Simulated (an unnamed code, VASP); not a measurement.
## PtS2 in two plane-wave programs

One calculation is typed for both programs; each brings its own data sets. How far apart do they land? The cell is taken from a series of runs on this material, whose earlier steps may have relaxed, scaled, displaced or heated it; both programs get it as it stands.

Method: plane waves, with VASP 6.6.1 beside it; PBE, in the unnamed code.

## (1) The starting structure

The cell holds 3 atoms: 1 Pt and 2 S. Its edges and angles: a = 3.450 Å, b = 3.477 Å, c = 30.000 Å, α = 90.0°, β = 90.0°, γ = 119.8°. Vacuum lies along c.

## (2) the unnamed code: zone-centre phonons, PBE, pair 1

The unnamed code runs on its PAW soft_1 files.

Second derivatives magnify differences that forces hide, and they need a tight electronic threshold.

File input.yaml:

```yaml
crystal:
  lattice:
    - [3.4503864822, 0.0, 0.0]
    - [-1.7251932411, 3.0183054005, 0.0]
    - [0.0, 0.0, 30.0]
  atoms:
    - { symbol: Pt, position: [0.3423233887, 0.6846467774, 0.3333333333] }
    - { symbol: S, position: [0.662171639, 0.324343278, 0.3799894166] }
    - { symbol: S, position: [0.662171639, 0.324343278, 0.28667725] }
  periodic: [true, true, false]
kpoints:
  mp_grid: { grid: [15, 15, 1] }
hamiltonian:
  xc: pbe
  pseudopotentials: { kind: paw, paw: { folder: soft_1 } }
scf:
  occupations: { method: methfessel_paxton, width: 0.2 }
output:
  eigenvalues: true
phonons:
  method: dfpt
```

The run is started by

```sh
$ dft run input.yaml --threads 4 --pin off --max-ram 16384MiB --backend cpu --events-out ev --progress --plain --runs-dir out
```

Numbers of over 12 decimals in the logs are rounded to 6 here.

What it wrote:

```text
zone centre: on kpoints.mp_grid the ground state, and the responses unless they are solved on pairs of k-points, stand on 64 of the mesh's 225 k-points, reduced under 2 symmetry operations, with k and −k counted as one. Each operation leaves every solved displacement unchanged or reverses it
Engine: dft, aarch64-unknown-linux-gnu
Pseudopotentials: kind: paw
Pseudopotential: Pt, paw, valence charge 18, recommended cutoff 420 eV (normal), soft_1/Pt.paw
Pseudopotential: S, paw, valence charge 6, recommended cutoff 420 eV (normal), soft_1/S.paw
Functional definition: PBE
  parameter kappa = 0.804
  parameter beta = 0.066725
  exchange = pbe_x(kappa = kappa, mu = beta*pi^2/3)
  correlation = pbe_c(beta = beta)
Crystal: 3 atoms, lattice volume = 312.430 Å³
Basis set: ecut = 420 eV, 6095 PW (Γ), exchange–correlation on 48×48×432 points (8 copies of the dense FFT grid, shifted against one another)
Bands: 19, of which v1, the nominal top of the filled ones, is band 15 counted from 1 (14 counted from 0)
Symmetry: 4 space group operations
k-points: 64 of 225 (irreducible under 2 space group operations, time reversal used)
Non-local potential: Pt, projectors of the file, l = 0: 3, l = 1: 2, l = 2: 2, l = 3: 1
Non-local potential: S, projectors of the file, l = 0: 2, l = 1: 2, l = 2: 1
PAW form: soft (Blöchl's): semilocal exchange-correlation on the pseudo side does not see the compensation charge
PAW one-centre angular grid: Pt, 590 points (default); XC on 64 Gauss nodes
PAW one-centre angular grid: S, 110 points (default); XC on 64 Gauss nodes
Initial density: superposition of atomic densities (neutral atoms: chi_scale 0, normalization atom)
Initial wavefunctions: pseudopotential atomic-orbital guess
Functional: x = pbe(κ = 0.804, μ = 0.219515), c = pbe(β = 0.066725)
SCF iter   1: F=—  HF=-14329.189193 eV  |F-HF|=—  |Δ(HF+E_count)|=         —  Δρ=3.86e-2  dr2=6.28e0  ethr=3.10e-3  ⟨swp⟩=15.9  Hψ=11871  notcnv=0
preconditioner: auto → LDOS  [metal: Δε(μ)=0.039 eV  Ē_g=8.587 eV  σ=0.200 eV  W_gap=0.16  n_scr=16 (ndim 8)  ℏωp=9.9 eV  f_vac=0.777  D(μ)=2.69/eV (n_scr^D=10)  β→1.0]
SCF iter   2: F=—  HF=-14328.327906 eV  |F-HF|=—  |Δ(HF+E_count)|=   8.61e-1  S|Δr|=    0.00e0  Δρ=1.29e-2  dr2=6.22e-1  ethr=3.10e-3  ⟨swp⟩=3.6  Hψ=3521  notcnv=0
SCF iter   3: F=—  HF=-14328.217601 eV  |F-HF|=—  |Δ(HF+E_count)|=   1.10e-1  S|Δr|=    0.00e0  Δρ=7.61e-3  dr2=2.27e-1  ethr=2.07e-3  ⟨swp⟩=3.4  Hψ=3356  notcnv=0
SCF iter   4: F=—  HF=-14328.151425 eV  |F-HF|=—  |Δ(HF+E_count)|=   6.62e-2  S|Δr|=    0.00e0  Δρ=1.15e-3  dr2=1.00e-2  ethr=7.57e-4  ⟨swp⟩=3.6  Hψ=3315  notcnv=0
SCF iter   5: F=—  HF=-14328.150097 eV  |F-HF|=—  |Δ(HF+E_count)|=   1.33e-3  S|Δr|=    0.00e0  Δρ=3.11e-4  dr2=1.32e-4  ethr=3.35e-5  ⟨swp⟩=3.5  Hψ=2840  notcnv=0
SCF iter   6: F=—  HF=-14328.150265 eV  |F-HF|=—  |Δ(HF+E_count)|=   1.68e-4  S|Δr|=    0.00e0  Δρ=3.98e-5  dr2=5.52e-6  ethr=4.39e-7  ⟨swp⟩=3.6  Hψ=2929  notcnv=0
SCF iter   7: F=—  HF=-14328.150271 eV  |F-HF|=—  |Δ(HF+E_count)|=   6.11e-6  S|Δr|=    0.00e0  Δρ=1.21e-5  dr2=6.35e-7  ethr=1.84e-8  ⟨swp⟩=3.6  Hψ=2876  notcnv=0
SCF iter   8: F=—  HF=-14328.150376 eV  |F-HF|=—  |Δ(HF+E_count)|=   1.05e-4  S|Δr|=    0.00e0  Δρ=3.76e-6  dr2=4.92e-8  ethr=2.12e-9  ⟨swp⟩=3.2  Hψ=2533  notcnv=0
SCF iter   9: F=—  HF=-14328.150376 eV  |F-HF|=—  |Δ(HF+E_count)|=   8.32e-8  S|Δr|=    0.00e0  Δρ=8.49e-7  dr2=2.25e-9  ethr=1.64e-10  ⟨swp⟩=3.8  Hψ=3029  notcnv=0
SCF iter  10: F=—  HF=-14328.150376 eV  |F-HF|=—  |Δ(HF+E_count)|=   3.06e-8  S|Δr|=    0.00e0  Δρ=2.28e-7  dr2=1.76e-10  ethr=7.50e-12  ⟨swp⟩=3.5  Hψ=2858  notcnv=0
SCF iter  11: F=—  HF=-14328.150376 eV  |F-HF|=—  |Δ(HF+E_count)|=   3.46e-9  S|Δr|=    0.00e0  Δρ=7.42e-8  dr2=2.01e-11  ethr=1.00e-12  ⟨swp⟩=3.5  Hψ=2776  notcnv=0
SCF iter  12: F=-14328.150376 eV  HF=-14328.150376 eV  |F-HF|=3.09e-11  |Δ(HF+E_count)|=   1.26e-9  S|Δr|=    0.00e0  Δρ=1.57e-8  dr2=1.03e-12  ethr=1.00e-12  ⟨swp⟩=16.4  Hψ=10440  notcnv=0
SCF 1 converged in 12 iterations: F = -14328.150376 eV  dr2 = 1.03e-12
  greatest PAW one-centre occupation: 1.000 electrons in one spin orbital (limit 2), on the Pt atom at site 0 (counted from 0), in its partial waves of l = 0
DFPT response loops at Γ: preconditioner auto → none (partly filled bands, converged f_vac=0.779); β = 0.50; Broyden in place of MSR1
SCF converged after 12 iterations
Stability not checked: this state was not tested for a lower state beside it, because cold or Methfessel-Paxton smearing, or corrected tetrahedra, fill the levels in a way that the test cannot read (fill_not_monotonic; see scf.lower_state_search)
Free energy (F): -14328.150376 eV
Harris-Foulkes:  -14328.150376 eV  (|F-HF|=3.09e-11)
Internal energy: -14328.150619 eV  (E = F + TS)
E sigma→0 (E₀):  -14328.150437 eV
Entropy (-TS):   0.000243 eV (0.081 meV/atom)
Fermi energy:    -5.209332 eV
Step filling:    the computed levels leave a gap of 0.0135 eV = 0.1 smearing widths at the electron count; against every level under it full and every level over it empty, smearing changes F+E_penalty+E_count by +0.219 meV and its σ→0 estimate by +0.159 meV
--- Per-component energies (eV) ---
  E_band       = -798.105270
  E_kinetic    = 803.471791
  E_local      = -51945.635719  (includes V_loc(G=0)·N_el)
  E_nonlocal   = 273.056265
  E_hartree    = 25420.408799
  E_xc         = -407.389287
  E_vxc        = -433.163593  (∫ρ·V_xc dr)
  E_paw        = -10700.683909  (= ΣΔE_a)
  E_vpaw       = -336.652840  (= ΣTr[D̂ρ^β])
  E_aug_tail   = 0.001111  (compensation charges beyond the density's cutoff)
  E_ewald      = 22228.620329
  E_smearing   = 0.000243  (= −TS)
  E_closure    = -0.000000  (closes the sum)
  Σ components = -14328.150376   (vs F -14328.150376, Δ=0.00e0)
--- Band table (eV; the first three rows and the last of 64) ---
  k-point 0: bands = [... 11 lower, -7.5889, -6.8473, -5.1356, -4.7052, -4.5651, -4.3050, -2.0463, -0.4314]
  k-point 1: bands = [... 11 lower, -7.6630, -6.7968, -5.0661, -4.8565, -4.7136, -4.4102, -1.8036, -0.3618]
  k-point 2: bands = [... 11 lower, -7.8839, -6.7140, -5.1859, -5.0101, -4.8800, -4.6986, -1.2313, -0.1634]
  k-point 63: bands = [... 11 lower, -8.7293, -7.8602, -7.1384, -5.9336, -4.7186, -3.9501, -0.4400, 1.4123]
--- Phonons (Γ-DFPT): 6 representative perturbations + reference, on 64 of 225 k-points (Σ response iterations 34) ---
  k mesh reduced under 2 symmetry operations, with k and −k counted as one. Each operation leaves every solved displacement unchanged or reverses it
  ASR residual: 2.565e-5 → 0.000e0 eV/Å²; symmetrization residual: 4.789e-6 eV/Å²
  ASR residual per site (eV/Å²): 2.06e-5 2.56e-5 2.56e-5
  Γ frequencies (cm⁻¹): -45.31 0.00 0.00 0.00 51.37 115.51 137.21 178.02 309.47
  non-analytic LO–TO correction: not included (Born effective charges unavailable; polar crystals: no LO–TO splitting at Γ)
```

Run time: 97 s. Hardware: 4 threads of Arm Neoverse V1, shared host; peak memory 1.5 GiB.

[end of part 1 of 3]

[Lines on the potential files, build, host, timing and source positions are cut from VASP's logs without a mark.]

[Logs are printed without paths, hosts, clocks, repeated set-up lines and the standing remarks that a program may print on its own settings, such as how far it seeks lower states.]

[Hosts, paths, dates, database ids (printed as entryN), source tags and the programs' standing remarks are cut or masked in the printed files.]

[VASP runs that did not converge can be left out without a line of their own.]
